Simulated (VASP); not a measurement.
# Dielectric function of CdS (Hawleyite), part 3 of 3

What does the band structure of CdS (Hawleyite) give for its optical response? The cell is of the zinc-blende type, one of the forms listed for this formula. The start is a cell from a database of measured crystal structures.

VASP 6.6.1, plane waves and PAW; the level of theory is named at each step.

So far, gap on the k-mesh (eV): step 2 (ground state) 1.15. Also mean electronic dielectric tensor with local fields: step 4 (static response with local fields) 6.26.

## (5) Spectrum at r2SCAN

This step: r2SCAN; plane waves and PAW (Cd, S) (VASP 6.6.1).

The spectrum is made again with r2SCAN.

INCAR

```
SYSTEM = CdS
PREC = Accurate
ENCUT = 400
EDIFF = 1E-07
NELM = 100
ISMEAR = 0
SIGMA = 0.05
LREAL = .FALSE.
ALGO = Normal
METAGGA = R2SCAN
LASPH = .TRUE.
NBANDS = 32
LWAVE = .FALSE.
LCHARG = .FALSE.
KPAR = 4
LOPTICS = .TRUE.
NEDOS = 2000
CSHIFT = 0.1
```

POSCAR

```
CdS
1.0
    0.0000000000      2.9165000000      2.9165000000
    2.9165000000      0.0000000000      2.9165000000
    2.9165000000      2.9165000000      0.0000000000
Cd S
1 1
Direct
    0.0000000000      0.0000000000      0.0000000000
    0.7500000000      0.7500000000      0.7500000000
```

KPOINTS

```
Automatic mesh
0
Gamma
10 10 10
0 0 0
```

The projector-augmented-wave data sets are Cd and S (PBE family, release 64).

On the command line:

```bash
$ mpirun -np 4 vasp_std
```

What it wrote:

```text
[banner, memory and clock lines left out]
running    4 mpi-ranks, on    1 nodes
 distrk:  each k-point on    1 cores,    4 groups
 distr:  one band on    1 cores,    1 groups

 POSCAR found type information on POSCAR CdS
 POSCAR found :  2 types and       2 ions
|                                                                             |
|               ----> ADVICE to this user running VASP <----                  |
|                                                                             |
|     You enforced a specific xc type in the INCAR file but a different       |
|     [... a line on the potential file left out ...]
|     I HOPE YOU KNOW WHAT YOU ARE DOING!                                     |
|                                                                             |

 LDA part: xc-table for (None), standard interpolation
 POSCAR, INCAR and KPOINTS ok, starting setup
 FFT: planning ... GRIDC
 FFT: planning ... GRID_SOFT
 FFT: planning ... GRID
 WAVECAR not read
 entering main loop
       N       E                     dE             d eps       ncg     rms          rms(c)
DAV:   1     0.921375095325E+02    0.92138E+02   -0.68509E+03  3168   0.425E+02
DAV:   2    -0.294056458773E+02   -0.12154E+03   -0.10767E+03  3584   0.148E+02
DAV:   3    -0.348418604133E+02   -0.54362E+01   -0.53977E+01  3720   0.343E+01
DAV:   4    -0.348629884492E+02   -0.21128E-01   -0.21126E-01  3376   0.220E+00
DAV:   5    -0.348631039182E+02   -0.11547E-03   -0.11547E-03  3712   0.146E-01    0.784E+00
DAV:   6    -0.296963256502E+02    0.51668E+01   -0.15465E+00  3472   0.131E+01    0.881E+00
DAV:   7    -0.296624209967E+02    0.33905E-01   -0.22998E-01  3448   0.256E+00    0.554E+00
DAV:   8    -0.296728561197E+02   -0.10435E-01   -0.35736E-02  3544   0.124E+00    0.129E+00
DAV:   9    -0.296764835864E+02   -0.36275E-02   -0.30319E-03  3336   0.281E-01    0.192E-01
DAV:  10    -0.296767614314E+02   -0.27785E-03   -0.83989E-04  3480   0.185E-01    0.133E-01
DAV:  11    -0.296767339489E+02    0.27483E-04   -0.65071E-05  3552   0.659E-02    0.784E-02
DAV:  12    -0.296767416968E+02   -0.77479E-05   -0.22800E-05  3488   0.310E-02    0.184E-02
DAV:  13    -0.296767416623E+02    0.34494E-07   -0.17630E-06  3592   0.702E-03    0.376E-03
DAV:  14    -0.296767415745E+02    0.87825E-07   -0.64997E-08  3448   0.118E-03
   1 F= -.29676742E+02 E0= -.29676742E+02  d E =-.644684E-12
 optical routines
 imaginary and real dielectric function
 direction            1
 direction            2
 direction            3
```

It took 53 s on 4 MPI ranks of Intel Xeon Platinum 8259CL at 2.50GHz (Skylake/Cascade Lake), shared host; peak memory 0.84 GiB; 3.4 min of CPU time.

OUTCAR, selected parts (step 5):

```text
   NELECT =      18.0000    total number of electrons

 E-fermi :   1.2671

 k-point     1 :       0.0000    0.0000    0.0000
  band No.  band energies     occupation
    ...
      5      -6.3990      2.00000
      6      -6.3990      2.00000
      7       1.0509      2.00000
      8       1.0509      2.00000
      9       1.0509      2.00000
     10       2.6420      0.00000
     11       8.1237      0.00000
     12       8.1237      0.00000
     13       8.1237      0.00000
     14      13.0139      0.00000
    ...

  Total        0.4289565      0.4289565      0.4289565     -0.0000000     -0.0000000     -0.0000000
  in kB       13.8518545     13.8518545     13.8518545     -0.0000000     -0.0000000     -0.0000000
  external PRESSURE =      13.8518545 kB  Pullay stress =       0.0000000 kB

 POSITION                                       TOTAL-FORCE (eV/Angst)
 -----------------------------------------------------------------------------------
      0.00000      0.00000      0.00000         0.000000      0.000000      0.000000
      4.37475      4.37475      4.37475        -0.000000     -0.000000     -0.000000
 -----------------------------------------------------------------------------------
    total drift:                                0.000002      0.000002      0.000002

  FREE ENERGIE OF THE ION-ELECTRON SYSTEM (eV)
  ---------------------------------------------------
  free  energy   TOTEN  =       -29.6767415745 eV

  energy  without entropy=      -29.6767415745  energy(sigma->0) =      -29.67674157

 plasma frequency squared (from intraband transitions) (eV^2)
  --------------------------------------------------------------------------------------
       0.000       0.000       0.000
       0.000       0.000       0.000
       0.000       0.000       0.000

[... 8 parts as in an earlier step ...]

[... 8 further parts left out ...]
```

The PAW data sets were made with PBE, which is usual practice but a small mismatch for other functionals.

This step gave:

* free energy (TOTEN): -29.68 eV
* Fermi energy: 1.267 eV
* pressure: 1.385 GPa
* gap on the k-mesh: 1.591 eV
* least direct gap on the k-mesh: 1.591 eV

The imaginary dielectric function, xx has structure finer than the step of the table below, so its rows give means over 0.5 eV, whole bins alone (the curve runs from 0 to 25.0 eV). Peaks (eV: height): 4.32: 5.43, 4.75: 5.78, 6.49: 9.68, 7.99: 8.25.

Absorption under the direct gap is the tail of the CSHIFT broadening, and fine structure depends on the mesh. The imaginary dielectric function, xx by photon energy; means over each step:

```tsv
photon energy (eV)	imaginary dielectric function, xx
0.5	0.0254
1.0	0.0761
1.5	0.529
2.0	0.789
2.5	1.35
3.0	1.51
3.5	2.27
4.0	2.92
4.5	4.50
5.0	4.24
5.5	5.02
6.0	6.80
6.5	8.21
7.0	6.34
7.5	6.57
8.0	7.46
8.5	5.42
9.0	4.06
9.5	2.51
10.0	2.17
10.5	1.67
11.0	1.58
11.5	1.67
12.0	1.62
12.5	1.34
13.0	1.20
13.5	0.978
14.0	0.820
14.5	0.870
15.0	1.07
15.5	0.820
16.0	0.697
16.5	0.611
17.0	0.589
17.5	0.545
18.0	0.571
18.5	0.510
19.0	0.383
19.5	0.353
20.0	0.417
20.5	0.525
21.0	0.523
21.5	0.447
22.0	0.377
22.5	0.295
23.0	0.320
23.5	0.293
24.0	0.337
24.5	0.227
```

Table of real dielectric function, xx by photon energy:

```tsv
photon energy (eV)	real dielectric function, xx
0	5.60
1	5.88
2	6.68
3	6.36
4	6.96
5	5.16
6	6.21
7	1.69
8	0.404
9	-2.32
10	-1.33
11	-0.616
12	-0.150
13	-0.253
14	-0.0622
15	0.0594
16	-0.0169
17	0.155
18	0.300
19	0.281
20	0.523
21	0.413
22	0.342
23	0.457
24	0.489
```

## (6) Spectrum at LDA

This step: LDA; plane waves and PAW (Cd, S) (VASP 6.6.1).

The spectrum is made again with LDA.

Changes to INCAR since step 5:

```diff
@@ -9,4 +9,3 @@
 ALGO = Normal
-METAGGA = R2SCAN
-LASPH = .TRUE.
+GGA = CA
 NBANDS = 32
```

POSCAR is that of step 5.

KPOINTS is that of step 5.

On the command line:

```bash
$ mpirun -np 4 vasp_std
```

What it wrote:

```text
[banner, memory and clock lines left out]
running    4 mpi-ranks, on    1 nodes
 distrk:  each k-point on    1 cores,    4 groups
 distr:  one band on    1 cores,    1 groups

 POSCAR found type information on POSCAR CdS
 POSCAR found :  2 types and       2 ions
 [... a notice as in an earlier step ...]

 LDA part: xc-table for (Slater(with rela. corr.)+CA(PZ))
 , standard interpolation
 POSCAR, INCAR and KPOINTS ok, starting setup
 FFT: planning ... GRIDC
 FFT: planning ... GRID_SOFT
 FFT: planning ... GRID
 WAVECAR not read
 entering main loop
       N       E                     dE             d eps       ncg     rms          rms(c)
DAV:   1     0.116387322260E+03    0.11639E+03   -0.67407E+03  3168   0.417E+02
DAV:   2    -0.269641733322E+01   -0.11908E+03   -0.10527E+03  3584   0.145E+02
DAV:   3    -0.796327111544E+01   -0.52669E+01   -0.52284E+01  3728   0.332E+01
DAV:   4    -0.798346874138E+01   -0.20198E-01   -0.20196E-01  3360   0.213E+00
DAV:   5    -0.798357040713E+01   -0.10167E-03   -0.10167E-03  3728   0.136E-01    0.724E+00
DAV:   6    -0.747145202849E+01    0.51212E+00   -0.29400E-01  3824   0.687E+00    0.584E+00
DAV:   7    -0.744892762855E+01    0.22524E-01   -0.73603E-02  3600   0.112E+00    0.300E+00
DAV:   8    -0.744367538766E+01    0.52522E-02   -0.10127E-02  3456   0.675E-01    0.172E-01
DAV:   9    -0.744348523227E+01    0.19016E-03   -0.50443E-04  3736   0.228E-01    0.626E-02
DAV:  10    -0.744348427402E+01    0.95825E-06   -0.55934E-05  3496   0.431E-02    0.469E-02
DAV:  11    -0.744348933955E+01   -0.50655E-05   -0.11606E-05  3560   0.154E-02    0.105E-02
DAV:  12    -0.744348922189E+01    0.11765E-06   -0.29276E-07  3520   0.458E-03    0.523E-03
DAV:  13    -0.744348927478E+01   -0.52890E-07   -0.88466E-08  3528   0.119E-03
   1 F= -.74434893E+01 E0= -.74434893E+01  d E =-.179528E-11
 optical routines
 imaginary and real dielectric function
 recalculating local potential from charge density
 direction            1
 direction            2
 direction            3
```

Run time: 13 s. Hardware: 4 MPI ranks; peak memory 0.78 GiB.

Parts of OUTCAR (step 6):

```text
   NELECT =      18.0000    total number of electrons

 E-fermi :   1.2669

 k-point     1 :       0.0000    0.0000    0.0000
  band No.  band energies     occupation
    ...
      5      -6.2134      2.00000
      6      -6.2134      2.00000
      7       1.0567      2.00000
      8       1.0567      2.00000
      9       1.0567      2.00000
     10       1.9416      0.00000
     11       7.4261      0.00000
     12       7.4261      0.00000
     13       7.4261      0.00000
     14      12.1234      0.00000
    ...

  Total       -0.6810980     -0.6810980     -0.6810980      0.0000000      0.0000000      0.0000000
  in kB      -21.9940023    -21.9940023    -21.9940023      0.0000000      0.0000000      0.0000000
  external PRESSURE =     -21.9940023 kB  Pullay stress =       0.0000000 kB

 POSITION                                       TOTAL-FORCE (eV/Angst)
 -----------------------------------------------------------------------------------
      0.00000      0.00000      0.00000        -0.000000      0.000000     -0.000000
      4.37475      4.37475      4.37475         0.000000     -0.000000      0.000000
 -----------------------------------------------------------------------------------
    total drift:                               -0.000000     -0.000000      0.000000

  FREE ENERGIE OF THE ION-ELECTRON SYSTEM (eV)
  ---------------------------------------------------
  free  energy   TOTEN  =        -7.4434892748 eV

  energy  without entropy=       -7.4434892748  energy(sigma->0) =       -7.44348927

[... 9 parts as in an earlier step ...]

[... 8 further parts left out ...]
```

The PAW data sets were made with PBE, though LDA sets exist; this is a small mismatch.

This step gave:

| Item | Value |
| --- | --- |
| free energy (TOTEN) | -7.443 eV |
| pressure | -2.199 GPa |
| gap on the k-mesh | 0.8849 eV |
| least direct gap on the k-mesh | 0.8849 eV |

The imaginary dielectric function, xx has structure finer than the step of the table below, so its rows give means over 1 eV, whole bins alone (the curve runs from 0 to 25.0 eV). Peaks (eV: height): 0.9: 2.58, 1.7: 3.39, 3.7: 6.58, 4.0: 6.50, 5.9: 10.0, 7.4: 8.67.

Absorption under the direct gap is the tail of the CSHIFT broadening, and fine structure depends on the mesh. Table of imaginary dielectric function, xx by photon energy; means over each step:

photon energy (eV), imaginary dielectric function, xx and a bar:
```
        1        1.0 ###
        2        2.0 ######
        3        3.1 ##########
        4        5.2 ##################
        5        5.7 ####################
        6        8.2 ##############################
        7        7.2 ##########################
        8        5.5 ####################
        9        2.5 ########
       10        1.7 #####
       11        1.7 #####
       12        1.3 ####
       13        0.9 ##
       14        1.0 ###
       15        0.7 ##
       16        0.6 #
       17        0.6 #
       18        0.4 #
       19        0.4 
       20        0.6 #
       21        0.4 
       22        0.3 
       23        0.3 
       24        0.3
```

Real dielectric function, xx against photon energy:

```tsv
photon energy (eV)	real dielectric function, xx
0.0	7.39
0.5	7.77
1.0	6.19
1.5	8.49
2.0	7.03
2.5	7.83
3.0	7.42
3.5	8.64
4.0	7.22
4.5	4.83
5.0	6.32
5.5	5.98
6.0	1.88
6.5	1.12
7.0	1.05
7.5	-1.49
8.0	-2.45
8.5	-3.07
9.0	-1.70
9.5	-1.44
10.0	-0.885
10.5	-0.719
11.0	-0.538
11.5	-0.756
12.0	-0.651
12.5	-0.502
13.0	-0.377
13.5	-0.0265
14.0	0.127
14.5	-0.227
15.0	-0.100
15.5	0.0664
16.0	0.0479
16.5	0.236
17.0	0.150
17.5	0.170
18.0	0.262
18.5	0.338
19.0	0.515
19.5	0.546
20.0	0.468
20.5	0.371
21.0	0.315
21.5	0.433
22.0	0.418
22.5	0.509
23.0	0.476
23.5	0.489
24.0	0.592
24.5	0.509
```

## (7) What came out

| Property | Result |
| --- | --- |
| PBE, independent particles | eps xx at zero frequency 6.52, centre of weight of eps2 xx, over the range kept, at 7.95 eV, mesh 10×10×10 |
| r2SCAN, independent particles | eps xx at zero frequency 5.60, centre of weight of eps2 xx, over the range kept, at 8.54 eV, mesh 10×10×10 |
| LDA, independent particles | eps xx at zero frequency 7.39, centre of weight of eps2 xx, over the range kept, at 7.67 eV, mesh 10×10×10 (not shown to be converged at so small a direct gap) |
| PBE, with local fields | eps 6.26, 6.26, 6.26 |

What this shows: Local fields, and the bands above those summed, take the mean static value from 6.52 to 6.26. Excitons and quasiparticle shifts are absent, so the onset can't be set against measurement and its shape can differ. Spin-orbit coupling is left out; with Cd in the cell it can split or shift band edges, by an amount that depends on which atoms form them and isn't tested here.

## A fault in the set-up: too coarse a k mesh for the dielectric tensor

The run discussed here is from an earlier part, so its input isn't shown above.

The dielectric tensor of the dielectric run of CdS at PBE comes from a 10×10×10 mesh. It converges far more slowly with the k mesh than the energy does, because the transitions with the least energy weigh most and often lie in a small part of the zone. VASP doesn't warn of that, so only denser meshes can show it.

The rerun has a denser mesh.

KPOINTS:

```
Automatic mesh
0
Gamma
20 20 20
0 0 0
```

The runs of the test:

| run | k mesh | ε∞ xx | wall time |
| --- | --- | --- | --- |
| first run | 10×10×10 | 6.257 | 1.9 min |
| the same again | 10×10×10 | 6.257 | 93 s |
| test | 15×15×15 | 6.136 | 3.7 min |
| rerun | 20×20×20 | 6.123 | 8 min |

The last step of the series changes these results by at most 0.014 in ε∞, which is about how well the rerun is converged in this setting. The first run was on 4 MPI ranks of Intel Xeon Platinum 8259CL at 2.50GHz (Skylake/Cascade Lake), shared host. The new runs used another build of VASP 6.6.1, on 4 MPI ranks of AMD EPYC (Zen 4) in a virtual machine, shared host.

ε∞ xx goes from 6.257 to 6.123 (-2.1 %). The new values replace the first ones. The other numbers above are still those of the first settings.

[Lines on the potential files, build, host, timing and source positions are cut from VASP's logs without a mark.]

[Logs are printed without paths, hosts, clocks, repeated set-up lines and the standing remarks that a program may print on its own settings, such as how far it seeks lower states.]

[Hosts, paths, dates, database ids (printed as entryN), source tags and the programs' standing remarks are cut or masked in the printed files.]
